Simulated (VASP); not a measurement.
# La3N2 (Pm-3m) in VASP: further runs

La3N2 is run at these levels: PBE; tasks: single point, relaxation of cell and atoms.

Program: VASP 6.6.1. These are calculated values, not measurements. Logs are shortened: lines on timing, memory, paths and dates and some standing lists are left out, and cuts for length are marked.

### Step 1. The cell of the first run

The structure is cubic, space group Pm-3m (No. 221). Conventional cell: a = 4.875 Å, b = 4.875 Å, c = 4.875 Å, α = 90.00°, β = 90.00°, γ = 90.00°. Within 3.2 Å of La (site symmetry 4/mmm) lie 2 N at 2.44 Å. Within 4.5 Å of N (site symmetry m-3m) lie 12 La at 3.45 Å and 8 N at 4.22 Å. Within 3.2 Å of N (site symmetry m-3m) lie 6 La at 2.44 Å.

### Step 2. Single point, PBE

Contents of INCAR:

```
PREC = Accurate ; ENCUT = 520
EDIFF = 1E-6 ; ISMEAR = 0
SIGMA = 0.1 ; LREAL = False
LASPH = True ; NELM = 100
ALGO = Normal ; ISIF = 2
LWAVE = False ; LCHARG = False
GGA = PE ; NBANDS = 30
```

Contents of KPOINTS:

```
regular mesh
0
Gamma
  8 8 8
```

Contents of POSCAR:

```
La3N2
1.0
    4.8751414053      0.0000000000      0.0000000000
    0.0000000000      4.8751414053      0.0000000000
    0.0000000000      0.0000000000      4.8751414053
La N
3 2
Direct
    0.5000000000      0.0000000000      0.0000000000
    0.0000000000      0.5000000000      0.0000000000
    0.0000000000      0.0000000000      0.5000000000
    0.5000000000      0.5000000000      0.5000000000
    0.0000000000      0.0000000000      0.0000000000
```

Potentials or basis: VASP PAW PBE potentials, release 64 (La, N).

Launch:

```console
> cat potpaw_PBE.64/La/POTCAR potpaw_PBE.64/N/POTCAR > POTCAR
> mpirun -np 1 vasp_std > vasp.out
```

OUTCAR:

```text
PREC = Accurate
   ENCUT = 520
   EDIFF = 1E-6
   ISMEAR = 0
   LREAL = False
   LASPH = True
   NELM = 100
   ISIF = 2
   GGA = PE

 ion  position               nearest neighbor table
   1  0.500  0.000  0.000-   5 2.44   5 2.44   2 3.45   3 3.45   2 3.45   2 3.45   3 3.45   3 3.45
                             3 3.45   2 3.45
   2  0.000  0.500  0.000-   5 2.44   5 2.44   1 3.45   3 3.45   1 3.45   3 3.45   3 3.45   3 3.45
                             1 3.45   1 3.45
   3  0.000  0.000  0.500-   5 2.44   5 2.44   1 3.45   1 3.45   2 3.45   2 3.45   2 3.45   2 3.45
                             1 3.45   1 3.45
   4  0.500  0.500  0.500-
   5  0.000  0.000  0.000-   1 2.44   2 2.44   3 2.44   3 2.44   2 2.44   1 2.44

  LATTYP: Found a simple cubic cell.
 ALAT       =     4.8751414053

  Lattice vectors:

 A1 = (   4.8751414053,   0.0000000000,   0.0000000000)
 A2 = (   0.0000000000,   4.8751414053,   0.0000000000)
 A3 = (   0.0000000000,   0.0000000000,   4.8751414053)

Analysis of symmetry for initial positions (statically):
=====================================================================
 Subroutine PRICEL returns:
 Original cell was already a primitive cell.

 Routine SETGRP: Setting up the symmetry group for a
 simple cubic supercell.

 Subroutine GETGRP returns: Found 48 space group operations
[... 9 lines left out ...]

 Routine SETGRP: Setting up the symmetry group for a
 simple cubic supercell.

 Subroutine GETGRP returns: Found 48 space group operations
[... 11 lines left out ...]
                                     Primitive cell

  volume of cell :     115.8675

  direct lattice vectors                    reciprocal lattice vectors
     4.875141405  0.000000000  0.000000000     0.205122255  0.000000000  0.000000000
     0.000000000  4.875141405  0.000000000     0.000000000  0.205122255  0.000000000
     0.000000000  0.000000000  4.875141405     0.000000000  0.000000000  0.205122255

  length of vectors
     4.875141405  4.875141405  4.875141405     0.205122255  0.205122255  0.205122255

  position of ions in fractional coordinates (direct lattice)
     0.500000000  0.000000000  0.000000000
     0.000000000  0.500000000  0.000000000
     0.000000000  0.000000000  0.500000000
     0.500000000  0.500000000  0.500000000
     0.000000000  0.000000000  0.000000000

  ion indices of the primitive-cell ions
   primitive index   ion index
                 1           1
                 2           2
                 3           3
                 4           4
                 5           5
[... 64 lines left out ...]
   ISTART =      0    job   : 0-new  1-cont  2-samecut
   ICHARG =      2    charge: 1-file 2-atom 10-const
   ISPIN  =      1    spin polarized calculation?
   LNONCOLLINEAR =      F non collinear calculations
   LSORBIT =      F    spin-orbit coupling
   LASPH  =      T    aspherical Exc in radial PAW
   ENCUT  =  520.0 eV  38.22 Ry    6.18 a.u.   9.06  9.06  9.06*2*pi/ulx,y,z
   NELM   =    100;   NELMIN=  2; NELMDL= -5     # of ELM steps
   EDIFF  = 0.1E-05   stopping-criterion for ELM
   LREAL  =      F    real-space projection
   EDIFFG = 0.1E-04   stopping-criterion for IOM
   NSW    =      0    number of steps for IOM
   IBRION =     -1    ionic relax: 0-MD 1-quasi-New 2-CG
   NFREE  =      0    steps in history (QN), initial steepest desc. (CG)
   ISIF   =      2    stress and relaxation
   ISYM   =      2    0-nonsym 1-usesym 2-fastsym
   POTIM  = 0.5000    time-step for ionic-motion
   TEBEG  =    0.0;   TEEND  =   0.0 temperature during run
   PSTRESS=    0.0 pullay stress
   NELECT =      43.0000    total number of electrons
   NUPDOWN=      -1.0000    fix difference up-down
   EMIN   =  10.00;   EMAX   =-10.00  energy-range for DOS
   EFERMI =   0.00;   METHOD = LEGACY
   ISMEAR =     0;   SIGMA  =   0.10  broadening in eV -4-tet -1-fermi 0-gaus
   EFERMI_NEDOS =   21; number of points for ismear=-14 and -15
   IALGO  =     38    algorithm
   IMIX   =      4    mixing-type and parameters
     AMIX     =   0.40;   BMIX     =  1.00
     AMIX_MAG =   1.60;   BMIX_MAG =  1.00
  volume/ion in A,a.u.               =      23.17       156.38
  Fermi-wavevector in a.u.,A,eV,Ry     =   1.176460  2.223187 18.831248  1.384058
  Thomas-Fermi vector in A             =   2.312823
   LORBIT       =      0    0 simple, 1 ext, 2 COOP (PROOUT), +10 PAW based schemes
   GGA     = PE    functional components
   LHFCALC =     F    Hartree Fock is set to
   AEXX    =    0.0000 exact exchange contribution
   IVDW    =     0    specifies the selected vdW correction
   LEPSILON=     F    determine dielectric tensor
   LRPA    =     F    only Hartree local field effects (RPA)
 non-spin polarized calculation
 Gauss-broadening in eV      SIGMA  =   0.10
  energy-cutoff  :      520.00
  volume of cell :      115.87
 maximum number of plane-waves:      3136
   NGX = 19   NGY = 19   NGZ = 19

 number of electron      43.0000003 magnetization

 Free energy of the ion-electron system (eV)
  ---------------------------------------------------
  ext. energy  EPLUGINS =         0.00000000
  ---------------------------------------------------
  free energy    TOTEN  =       -31.72806411 eV

  energy without entropy =      -31.70092352  energy(sigma->0) =      -31.71449382

 E-fermi :   8.4479     XC(G=0): -10.0688

 val. band max:        8.4465663431   @ k =   0.3750   0.2500   0.1250
 cond. band min:       8.4509753729   @ k =   0.5000   0.3750   0.3750
 fundamental gap:      0.0044090298
 Fermi energy:         8.4479430201

 k-point     1 :       0.0000    0.0000    0.0000
  band No.  band energies     occupation
      1     -24.5990      2.00000
      2     -24.0604      2.00000
      3     -24.0604      2.00000
      4      -9.2021      2.00000
      5      -9.2021      2.00000
      6      -9.2021      2.00000
[... 781 lines left out ...]
     29      10.2592      0.00000
     30      10.3020      0.00000

 [... further k-points ...]
[... 5 lines left out ...]
  --------------------------------------------------------------------------------------
  -------------------------------------------------------------------------------------
  Total       -0.0672672     -0.0672672     -0.0672672      0.0000000     -0.0000000      0.0000000
  in kB       -0.9301478     -0.9301478     -0.9301478      0.0000000     -0.0000000      0.0000000
  external PRESSURE =      -0.9301478 kB  Pullay stress =       0.0000000 kB

 VOLUME and BASIS-vectors are now :
 -----------------------------------------------------------------------------
  energy-cutoff  :      520.00
  volume of cell :      115.87
      direct lattice vectors                 reciprocal lattice vectors
     4.875141405  0.000000000  0.000000000     0.205122255  0.000000000  0.000000000
     0.000000000  4.875141405  0.000000000     0.000000000  0.205122255  0.000000000
     0.000000000  0.000000000  4.875141405     0.000000000  0.000000000  0.205122255

 POSITION                                       TOTAL-FORCE (eV/Angst)
 -----------------------------------------------------------------------------------
      2.43757      0.00000      0.00000         0.000000      0.000000      0.000000
      0.00000      2.43757      0.00000         0.000000      0.000000      0.000000
      0.00000      0.00000      2.43757         0.000000      0.000000      0.000000
      2.43757      2.43757      2.43757         0.000000      0.000000      0.000000
      0.00000      0.00000      0.00000         0.000000      0.000000      0.000000
 -----------------------------------------------------------------------------------
    total drift:                                0.000000      0.000000     -0.000000

  FREE ENERGIE OF THE ION-ELECTRON SYSTEM (eV)
  ---------------------------------------------------
  free  energy   TOTEN  =       -31.7280641081 eV

  energy  without entropy=      -31.7009235223  energy(sigma->0) =      -31.71449382
```

OSZICAR:

```text
N       E                     dE             d eps       ncg     rms          rms(c)
DAV:   1     0.529158243183E+03    0.52916E+03   -0.15168E+04  2132   0.205E+03
DAV:   2     0.954864267909E+02   -0.43367E+03   -0.42081E+03  2940   0.374E+02
DAV:   3    -0.173126148385E+02   -0.11280E+03   -0.10972E+03  3644   0.197E+02
DAV:   4    -0.356051039262E+02   -0.18292E+02   -0.17868E+02  4160   0.831E+01
DAV:   5    -0.371985654599E+02   -0.15935E+01   -0.15561E+01  4184   0.275E+01    0.127E+01
DAV:   6    -0.321770085891E+02    0.50216E+01   -0.49541E+01  3384   0.316E+01    0.774E+00
DAV:   7    -0.319706275812E+02    0.20638E+00   -0.11513E+01  3944   0.241E+01    0.439E+00
DAV:   8    -0.317583338468E+02    0.21229E+00   -0.17063E+00  4088   0.684E+00    0.250E+00
DAV:   9    -0.317451375075E+02    0.13196E-01   -0.48456E-01  3808   0.384E+00    0.108E+00
DAV:  10    -0.317278947154E+02    0.17243E-01   -0.17268E-01  3960   0.170E+00    0.279E-01
DAV:  11    -0.317284234808E+02   -0.52877E-03   -0.22665E-02  4048   0.822E-01    0.174E-01
DAV:  12    -0.317280666269E+02    0.35685E-03   -0.28523E-03  4008   0.367E-01    0.610E-02
DAV:  13    -0.317280703951E+02   -0.37682E-05   -0.10585E-03  3776   0.124E-01    0.335E-02
DAV:  14    -0.317280693872E+02    0.10079E-05   -0.99673E-05  3880   0.579E-02    0.183E-02
DAV:  15    -0.317280642819E+02    0.51053E-05   -0.49882E-05  3352   0.283E-02    0.364E-03
DAV:  16    -0.317280641081E+02    0.17386E-06   -0.37272E-06  2784   0.161E-02
   1 F= -.31728064E+02 E0= -.31714494E+02  d E =-.271406E-01
```

stdout:

```text
POSCAR found type information on POSCAR LaN
 POSCAR found :  2 types and       5 ions
 scaLAPACK will be used
 LDA part: xc-table for (Slater+PW92), standard interpolation
 POSCAR, INCAR and KPOINTS ok, starting setup
 FFT: planning ... GRIDC
 FFT: planning ... GRID_SOFT
 FFT: planning ... GRID
 WAVECAR not read
 entering main loop
```

It took 92 s on 1 thread of Intel Xeon Platinum 8559C (Emerald Rapids), shared host; peak memory 0.27 GiB.

What came out:

* Free energy: -31.7281 eV
* Pressure: -0.1 GPa

Levels at points of the mesh, in eV from the Fermi level:
```
           k point  band 19  band 20  band 21  band 22  band 23  band 24
(0.00, 0.00, 0.00)    -1.39    -1.39    -1.35    -1.35    -1.35    -1.19
(0.50, 0.00, 0.00)    -1.95    -1.95    -1.04     0.53     0.65     1.00
(0.50, 0.50, 0.00)    -2.20    -2.20     0.91     0.91     0.91     0.91
(0.50, 0.50, 0.50)    -1.58    -1.58    -0.45     0.90     0.90     0.90
```

Caveat: spin-orbit coupling is left out, which moves the levels of the heavy elements.

### Step 3. Relaxation of cell and atoms, PBE

This run uses another cell than the first one, of 23.07 Å³/atom, 0.995 times its volume.

Contents of INCAR:

```
PREC = Accurate
ENCUT = 600
EDIFF = 1E-6
ISMEAR = 0
SIGMA = 0.1
LREAL = F
LASPH = T
NELM = 60
ALGO = Normal
ISIF = 3
LWAVE = F
LCHARG = F
GGA = PE
IBRION = 2
NSW = 100
EDIFFG = -0.01
```

KPOINTS is that of step 2.

POSCAR, as its differences from that of step 2:

```diff
@@ -2,5 +2,5 @@
 1.0
-    4.8751414053      0.0000000000      0.0000000000
-    0.0000000000      4.8751414053      0.0000000000
-    0.0000000000      0.0000000000      4.8751414053
+    4.8675973414      0.0000000000      0.0000000000
+    0.0000000000      4.8675973414      0.0000000000
+    0.0000000000      0.0000000000      4.8675973414
 La N
```

Potentials or basis: VASP PAW PBE potentials, release 64 (La, N).

Launch:

```console
> cat potpaw_PBE.64/La/POTCAR potpaw_PBE.64/N/POTCAR > POTCAR
> mpirun -np 1 vasp_std > vasp.out
```

Wall time 6.3 min (1 thread of Intel Xeon Platinum 8559C (Emerald Rapids), shared host); peak memory 0.34 GiB.

Results (log left out):

| Property | Result |
| --- | --- |
| Free energy | -31.7080 eV |
| Relaxed volume | 23.02 Å³/atom |
| Relaxed cell | a = 4.864 Å, b = 4.864 Å, c = 4.864 Å, α = 90.00°, β = 90.00°, γ = 90.00° |
| Space group after relaxing (to 0.05 Å) | Pm-3m (No. 221) |
| Energy gained by relaxing | 0.0 meV/atom |
| Ionic steps | 2 |
| Pressure after relaxing | 0.0 GPa |

Final structure:
```
La N
1.0
     4.86443    0.00000    0.00000
     0.00000    4.86443    0.00000
     0.00000    0.00000    4.86443
La N
3 2
Direct
  0.50000 0.00000 0.00000
  0.00000 0.50000 0.00000
  0.00000 0.00000 0.50000
  0.50000 0.50000 0.50000
  0.00000 0.00000 0.00000
```

Levels at points of the mesh, in eV from the Fermi level:
```csv
k point,band 19,band 20,band 21,band 22,band 23,band 24
"(0.00, 0.00, 0.00)",-1.45,-1.45,-1.37,-1.37,-1.37,-1.22
"(0.50, 0.00, 0.00)",-1.94,-1.94,-1.07,0.51,0.63,1.01
"(0.50, 0.50, 0.00)",-2.26,-2.21,0.90,0.90,0.91,0.91
"(0.50, 0.50, 0.50)",-1.64,-1.64,-0.48,0.89,0.89,0.89
```

Caveat: the bands computed are all filled at some k points, so no gap is given; spin-orbit coupling is left out, which moves the levels of the heavy elements.

A second look at the settings:

The output of one of the VASP runs behind these results (La3N2, PBE, 8×8×8 mesh) holds a warning:

```
Your highest band is occupied at some k-points! Unless you are
performing a calculation for an insulator or semiconductor, without
unoccupied bands, you have included TOO FEW BANDS!! Please increase
the parameter NBANDS in file INCAR to ensure that the highest band
is unoccupied at all k-points. It is always recommended to include
a few unoccupied bands to accelerate the convergence of
molecular-dynamics runs (even for insulators or semiconductors),
since the presence of unoccupied bands improves wavefunction
prediction and helps to suppress 'band-crossings'.
```

With 25 bands the highest one wasn't always empty. A run without an empty band can't tell whether further states should be occupied, and if they should, its results are off.

So the calculation was run again with this line in the INCAR, and nothing else changed:

```
NBANDS = 35
```

The warning no longer appears.

|  | first run | second run |
| --- | --- | --- |
| energy per atom, σ → 0 (eV) | -6.3390 | -6.3438 |
| relaxed volume per atom (Å³) | 23.02 | 23.13 |
| relaxed length of the first cell vector (Å) | 4.864 | 4.872 |

With the change the energy per atom falls by 0.0048 eV. As far as this setting goes, the second run's values are the better ones. The other settings and the input cell are as before, and weren't tested.

Both runs used VASP 6.6.1, the later one in a build with local bug fixes that don't change this comparison. The second took 6.4 min on one core of an Intel Xeon Platinum 8259CL, on a shared host.
